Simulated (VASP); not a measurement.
# RuBrCl in VASP: further runs

Aim: see how the results for RuBrCl move with the level of theory and the settings. Levels: PBE, r2SCAN, PBEsol. Tasks: relaxation of cell and atoms, single point.

All numbers are computed with VASP 6.6.1; they aren't measurements. Logs are shortened: lines on timing, memory, paths and dates and some standing lists are left out, and cuts for length are marked.

### Step 1. The cell of the first run

The cell holds a slab with vacuum, 3 atoms: a = 3.387 Å, b = 3.387 Å, c = 18.000 Å, α = 90.00°, β = 90.00°, γ = 120.00°.

### Step 2. Relaxation of cell and atoms, PBE

INCAR

```
SYSTEM = RuBrCl
  PREC = Accurate
  ENCUT = 600
  EDIFF = 1E-7
  ISMEAR = -1
  SIGMA = 0.02
  LREAL = .False.
  LASPH = .True.
  NELM = 100
  ALGO = Normal
  ISIF = 3
  LWAVE = .False.
  LCHARG = .False.
  LDIPOL = .True.
  IDIPOL = 3
  DIPOL = 0.5 0.5 0.500
  GGA = PE
  IBRION = 2
  NSW = 80
  EDIFFG = -0.005
```

KPOINTS

```
Automatic mesh
0
Gamma
  12 12 1
  0 0 0
```

POSCAR

```
RuBrCl
1.0
    3.3871941400      0.0000000000      0.0000000000
   -1.6935970700      2.9333961728      0.0000000000
    0.0000000000      0.0000000000     18.0000000000
Ru Cl Br
1 1 1
Direct
    0.3333333333      0.6666666667      0.5000000000
    0.6666666667      0.3333333333      0.5918661578
    0.6666666667      0.3333333333      0.4081338422
```

Potentials or basis: VASP PAW PBE potentials, release 64 (Ru_pv, Cl, Br).

The run is started by

```console
$ cat potpaw_PBE.64/Ru_pv/POTCAR potpaw_PBE.64/Cl/POTCAR potpaw_PBE.64/Br/POTCAR > POTCAR
$ mpirun -np 1 vasp_std > vasp.out
```

OUTCAR:

```text
SYSTEM = RuBrCl
   PREC = Accurate
   ENCUT = 600
   EDIFF = 1E-7
   ISMEAR = -1
   LREAL = .False.
   LASPH = .True.
   NELM = 100
   ISIF = 3
   GGA = PE
   IBRION = 2
   NSW = 80
   EDIFFG = -0.005

 ion  position               nearest neighbor table
   1  0.333  0.667  0.500-   2 2.56   3 2.56   2 2.56   3 2.56   2 2.56   3 2.56
   2  0.667  0.333  0.592-   1 2.56   1 2.56   1 2.56
   3  0.667  0.333  0.408-   1 2.56   1 2.56   1 2.56

  LATTYP: Found a hexagonal cell.
 ALAT       =     3.3871941400
 C/A-ratio  =     5.3141329537

  Lattice vectors:

 A1 = (   3.3871941400,   0.0000000000,   0.0000000000)
 A2 = (  -1.6935970700,   2.9333961728,   0.0000000000)
 A3 = (   0.0000000000,   0.0000000000,  18.0000000000)

Analysis of symmetry for initial positions (statically):
=====================================================================
 Subroutine PRICEL returns:
 Original cell was already a primitive cell.

 Routine SETGRP: Setting up the symmetry group for a
 hexagonal supercell.

 Subroutine GETGRP returns: Found  6 space group operations
 (whereof  6 operations were pure point group operations)
 out of a pool of 24 trial point group operations.

The static configuration has the point symmetry C_3v.

Analysis of symmetry for dynamics (positions and initial velocities):
=====================================================================
 Subroutine PRICEL returns:
 Original cell was already a primitive cell.

 Routine SETGRP: Setting up the symmetry group for a
 hexagonal supercell.

 Subroutine GETGRP returns: Found  6 space group operations
 (whereof  6 operations were pure point group operations)
 out of a pool of 24 trial point group operations.

The dynamic configuration has the point symmetry C_3v.

 Subroutine INISYM returns: Found  6 space group operations
 (whereof  6 operations are pure point group operations),
 and found     1 'primitive' translations

----------------------------------------------------------------------------------------

                                     Primitive cell

  volume of cell :     178.8477

  direct lattice vectors                    reciprocal lattice vectors
     3.387194140  0.000000000  0.000000000     0.295229609  0.170450894  0.000000000
    -1.693597070  2.933396173  0.000000000     0.000000000  0.340901788  0.000000000
     0.000000000  0.000000000 18.000000000     0.000000000  0.000000000  0.055555556

  length of vectors
     3.387194140  3.387194140 18.000000000     0.340901788  0.340901788  0.055555556

  position of ions in fractional coordinates (direct lattice)
     0.333333333  0.666666667  0.500000000
     0.666666667  0.333333333  0.591866158
     0.666666667  0.333333333  0.408133842

  ion indices of the primitive-cell ions
   primitive index   ion index
                 1           1
                 2           2
                 3           3

----------------------------------------------------------------------------------------

 KPOINTS: Automatic mesh

Automatic generation of k-mesh.
 Grid dimensions read from file:
 generate k-points for:   12   12    1

 Generating k-lattice:

  Cartesian coordinates                     Fractional coordinates (reciprocal lattice)
     0.024602467  0.014204241  0.000000000     0.083333333 -0.000000000  0.000000000
     0.000000000  0.028408482  0.000000000     0.000000000  0.083333333  0.000000000
     0.000000000  0.000000000  0.055555556     0.000000000  0.000000000  1.000000000

  Length of vectors
     0.028408482  0.028408482  0.055555556

  Shift w.r.t. Gamma in fractional coordinates (k-lattice)
     0.000000000  0.000000000  0.000000000

 Subroutine IBZKPT returns following result:
 ===========================================

 Found     19 irreducible k-points:

 Following reciprocal coordinates:
            Coordinates               Weight
  0.000000  0.000000  0.000000      1.000000
  0.083333 -0.000000  0.000000      6.000000
  0.166667 -0.000000  0.000000      6.000000
  0.250000 -0.000000  0.000000      6.000000
  0.333333 -0.000000  0.000000      6.000000
  0.416667  0.000000  0.000000      6.000000
[... 11 lines left out ...]
  0.333333  0.250000  0.000000     12.000000
  0.333333  0.333333  0.000000      2.000000
   k-points           NKPTS =     19   k-points in BZ     NKDIM =     19   number of bands    NBANDS=     18
   number of dos      NEDOS =    301   number of ions     NIONS =      3
   total plane-waves  NPLWV = 112896
   dimension x,y,z NGX =    28 NGY =   28 NGZ =  144
   dimension x,y,z NGXF=    56 NGYF=   56 NGZF=  288
   ions per type =               1   1   1
   NGX,Y,Z   is equivalent  to a cutoff of  13.74, 13.74, 13.30 a.u.
   NGXF,Y,Z  is equivalent  to a cutoff of  27.49, 27.49, 26.60 a.u.
 SYSTEM =  RuBrCl
   PREC   = accura    normal or accurate (medium, high low for compatibility)
   ISTART =      0    job   : 0-new  1-cont  2-samecut
   ICHARG =      2    charge: 1-file 2-atom 10-const
   ISPIN  =      1    spin polarized calculation?
   LNONCOLLINEAR =      F non collinear calculations
   LSORBIT =      F    spin-orbit coupling
   LASPH  =      T    aspherical Exc in radial PAW
   ENCUT  =  600.0 eV  44.10 Ry    6.64 a.u.   6.77  6.77 35.95*2*pi/ulx,y,z
   NELM   =    100;   NELMIN=  2; NELMDL= -5     # of ELM steps
   EDIFF  = 0.1E-06   stopping-criterion for ELM
   LREAL  =      F    real-space projection
   EDIFFG = -.5E-02   stopping-criterion for IOM
   NSW    =     80    number of steps for IOM
   IBRION =      2    ionic relax: 0-MD 1-quasi-New 2-CG
   NFREE  =      1    steps in history (QN), initial steepest desc. (CG)
   ISIF   =      3    stress and relaxation
   ISYM   =      2    0-nonsym 1-usesym 2-fastsym
   POTIM  = 0.5000    time-step for ionic-motion
   TEBEG  =    0.0;   TEEND  =   0.0 temperature during run
   PSTRESS=    0.0 pullay stress
   NELECT =      28.0000    total number of electrons
   NUPDOWN=      -1.0000    fix difference up-down
   EMIN   =  10.00;   EMAX   =-10.00  energy-range for DOS
   EFERMI =   0.00;   METHOD = LEGACY
   ISMEAR =    -1;   SIGMA  =   0.02  broadening in eV -4-tet -1-fermi 0-gaus
   EFERMI_NEDOS =   21; number of points for ismear=-14 and -15
   IALGO  =     38    algorithm
   IMIX   =      4    mixing-type and parameters
     AMIX     =   0.40;   BMIX     =  1.00
     AMIX_MAG =   1.60;   BMIX_MAG =  1.00
  volume/ion in A,a.u.               =      59.62       402.31
  Fermi-wavevector in a.u.,A,eV,Ry     =   0.882334  1.667370 10.592319  0.778513
  Thomas-Fermi vector in A             =   2.002951
   LORBIT       =      0    0 simple, 1 ext, 2 COOP (PROOUT), +10 PAW based schemes
   GGA     = PE    functional components
   LHFCALC =     F    Hartree Fock is set to
   AEXX    =    0.0000 exact exchange contribution
   IVDW    =     0    specifies the selected vdW correction
   LEPSILON=     F    determine dielectric tensor
   LRPA    =     F    only Hartree local field effects (RPA)
 conjugate gradient relaxation of ions
 non-spin polarized calculation
  energy-cutoff  :      600.00
  volume of cell :      178.85
 maximum number of plane-waves:      5999
 NGX is ok and might be reduce to    28
   NGX = 13   NGY = 13   NGZ = 71

--------------------------------------- Ionic step        1  -------------------------------------------

 number of electron      27.9999998 magnetization

 dipolmoment           0.000000      0.000000      0.063715 electrons x Angstroem

 Free energy of the ion-electron system (eV)
  ---------------------------------------------------
  ext. energy  EPLUGINS =         0.00000000
  ---------------------------------------------------
  free energy    TOTEN  =       -11.54452204 eV

  energy without entropy =      -11.53825168  energy(sigma->0) =      -11.54138686

------------------------ aborting loop because EDIFF is reached ----------------------------------------

  FORCE on cell =-STRESS in cart. coord.  units (eV):
  Direction    XX          YY          ZZ          XY          YZ          ZX
  --------------------------------------------------------------------------------------
  -------------------------------------------------------------------------------------
  Total        0.6618870      0.6618870     -0.6200395     -0.0000000     -0.0000000     -0.0000000
  in kB        5.9294053      5.9294053     -5.5545215     -0.0000000     -0.0000000     -0.0000000
  external PRESSURE =       2.1014297 kB  Pullay stress =       0.0000000 kB
[... 92 lines left out ...]
  FREE ENERGIE OF THE ION-ELECTRON SYSTEM (eV)
  ---------------------------------------------------
  free  energy   TOTEN  =       -11.6016334924 eV

  energy  without entropy=      -11.5924545022  energy(sigma->0) =      -11.59704400

[... ionic steps 4 to 16 ...]

--------------------------------------- Ionic step       17  -------------------------------------------

 number of electron      27.9999998 magnetization

------------------------ aborting loop because EDIFF is reached ----------------------------------------

  FORCE on cell =-STRESS in cart. coord.  units (eV):
  Direction    XX          YY          ZZ          XY          YZ          ZX
  --------------------------------------------------------------------------------------
  -------------------------------------------------------------------------------------
  Total       -0.0631198     -0.0631198     -0.0793470     -0.0000000      0.0000000      0.0000000
  in kB       -0.5415574     -0.5415574     -0.6807845     -0.0000000      0.0000000      0.0000000
  external PRESSURE =      -0.5879664 kB  Pullay stress =       0.0000000 kB
[... 59 lines left out ...]
  energy  without entropy=      -11.8758634845  energy(sigma->0) =      -11.87586425

--------------------------------------- Ionic step       19  -------------------------------------------

 number of electron      27.9999998 magnetization

 dipolmoment           0.000000     -0.000000      0.174617 electrons x Angstroem

 Free energy of the ion-electron system (eV)
  ---------------------------------------------------
  ext. energy  EPLUGINS =         0.00000000
  ---------------------------------------------------
  free energy    TOTEN  =       -11.87586508 eV

  energy without entropy =      -11.87586357  energy(sigma->0) =      -11.87586432

 E-fermi :  -1.2436     XC(G=0):  -4.0262

 val. band max:       -1.4270753440   @ k =   0.3333   0.3333   0.0000
 cond. band min:      -1.0290710653   @ k =   0.5000  -0.0000   0.0000
 fundamental gap:      0.3980042787
 Fermi energy:        -1.2435510046

 k-point     1 :       0.0000    0.0000    0.0000
  band No.  band energies     occupation
      1     -44.2440      2.00000
      2     -44.0076      2.00000
      3     -44.0076      2.00000
      4     -19.3246      2.00000
      5     -16.4645      2.00000
      6      -8.2535      2.00000
[... 10 lines left out ...]
     17       0.9995      0.00000
     18       2.0894      0.00000
[... 363 lines left out ...]
      4     -18.6720      2.00000
      5     -15.9775      2.00000
      6      -8.4127      2.00000
[... 10 lines left out ...]
     17       3.7152      0.00000
     18       4.1600      0.00000

------------------------ aborting loop because EDIFF is reached ----------------------------------------

 vacuum level on the upper side and lower side of the slab       (xc-potential included)         1.386        -1.429

  FORCE on cell =-STRESS in cart. coord.  units (eV):
  Direction    XX          YY          ZZ          XY          YZ          ZX
  --------------------------------------------------------------------------------------
  -------------------------------------------------------------------------------------
  Total        0.0087646      0.0087646     -0.0006041      0.0000000     -0.0000000      0.0000000
  in kB        0.0753468      0.0753468     -0.0051931      0.0000000     -0.0000000      0.0000000
  external PRESSURE =       0.0485002 kB  Pullay stress =       0.0000000 kB

 VOLUME and BASIS-vectors are now :
 -----------------------------------------------------------------------------
  energy-cutoff  :      600.00
  volume of cell :      186.37
      direct lattice vectors                 reciprocal lattice vectors
     3.543464970  0.000000000 -0.000000000     0.282209647  0.162933816  0.000000000
    -1.771732485  3.068730681 -0.000000000    -0.000000000  0.325867632  0.000000000
     0.000000000 -0.000000000 17.139245018     0.000000000  0.000000000  0.058345627
[... 9 lines left out ...]
  FREE ENERGIE OF THE ION-ELECTRON SYSTEM (eV)
  ---------------------------------------------------
  free  energy   TOTEN  =       -11.8758650764 eV

  energy  without entropy=      -11.8758635712  energy(sigma->0) =      -11.87586432

 reached required accuracy - stopping structural energy minimisation

 vacuum level on the upper side and lower side of the slab         4.941         2.036
```

It took 43 min on 1 thread of Oxide Virtual Turin-like, shared host; peak memory 0.36 GiB.

Results:

```yaml
Free_energy: -11.8759 eV
Relaxed_cell: a = 3.543 Å, b = 3.543 Å, c = 17.139 Å, α = 90.00°, β = 90.00°, γ = 120.00°
Space_group_after_relaxing_to_0.1_Å: P3m1 (No. 156)
Energy_gained_by_relaxing: 110.4 meV/atom
Ionic_steps: 19
Largest_force_after_relaxing: 0.004 eV/Å
Band_gap_on_the_k_mesh: 0.40 eV (least direct gap 0.69 eV)
```

Forces on the atoms (eV/Å):
```
Ru   0.000  0.000  0.004
Cl   0.000  0.000 -0.001
Br   0.000  0.000 -0.003
```

The path:
```csv
step,energy change (eV),largest force (eV/Å),pressure (GPa),volume (Å³)
1,0.0000,0.2392,0.21,178.85
2,-0.0216,0.3115,0.07,180.85
3,-0.0571,0.9231,-0.32,186.65
4,-0.0688,1.0921,-0.30,187.01
5,-0.1126,1.5169,-0.28,188.06
6,-0.1582,1.2921,-0.19,189.96
7,-0.1587,1.5309,-0.22,189.51
8,-0.1600,1.4415,-0.21,189.71
9,-0.1741,1.1958,-0.19,189.92
10,-0.1812,1.1420,-0.15,190.18
11,-0.2007,1.0527,-0.16,190.06
12,-0.2508,0.7893,-0.19,189.68
13,-0.3135,0.2840,-0.19,188.86
14,-0.2862,0.9633,0.05,186.96
15,-0.3270,0.2903,-0.15,188.19
16,-0.3294,0.1866,-0.12,187.70
17,-0.3313,0.0342,-0.06,186.74
18,-0.3313,0.0056,-0.01,186.45
19,-0.3313,0.0038,0.00,186.37
```

Final structure:
```yaml
crystal:
  lattice:
    - [3.54346, 0.00000, 0.00000]
    - [-1.77173, 3.06873, 0.00000]
    - [0.00000, 0.00000, 17.13925]
  atoms:
    - { symbol: Ru, position: [0.33333, 0.66667, 0.48920] }
    - { symbol: Cl, position: [0.66667, 0.33333, 0.59530] }
    - { symbol: Br, position: [0.66667, 0.33333, 0.41550] }
```

Levels at points of the mesh, in eV from the valence-band top:
| k point | band 12 | band 13 | band 14 | band 15 | band 16 | band 17 |
| --- | --- | --- | --- | --- | --- | --- |
| (0.00, 0.00, 0.00) | -1.04 | -0.56 | -0.56 | 0.66 | 0.66 | 2.43 |
| (0.50, 0.00, 0.00) | -1.84 | -0.59 | -0.53 | 0.40 | 0.88 | 4.30 |

Caveat: the relaxation moved the vacuum too, so the length across it says nothing of the material.

(Part 1 of 3 ends here.)

A closer look at the VASP input:

There is a fault in the input of one of the VASP runs behind these results (RuBrCl, PBE, 12×12×1 mesh). ISIF = 3 relaxes the whole cell, including the vector across the vacuum. That length has no physical value to relax to, so the relaxed volume means nothing, and if the vacuum shrinks the periodic images begin to interact. Only the in-plane vectors should relax.

So the calculation was run again with this line in the INCAR, and nothing else changed:

```
LATTICE_CONSTRAINTS = .TRUE. .TRUE. .FALSE.
```

|  | first run | second run |
| --- | --- | --- |
| length of the vector across the vacuum (Å) | 17.139 | 18.000 |
| relaxed length of the first cell vector (Å) | 3.543 | 3.545 |
| relaxed length of the second cell vector (Å) | 3.543 | 3.545 |
| gap on the k mesh (eV) | 0.40 | 0.40 |

The first run's third vector and volume are artefacts of the relaxation. The in-plane vectors agree to 0.002 Å, so those stand.

Both runs used VASP 6.6.1, the later one in a build with local bug fixes that don't change this comparison. The second took 16 min on one core of an Intel Xeon 6975P-C, on a shared host.
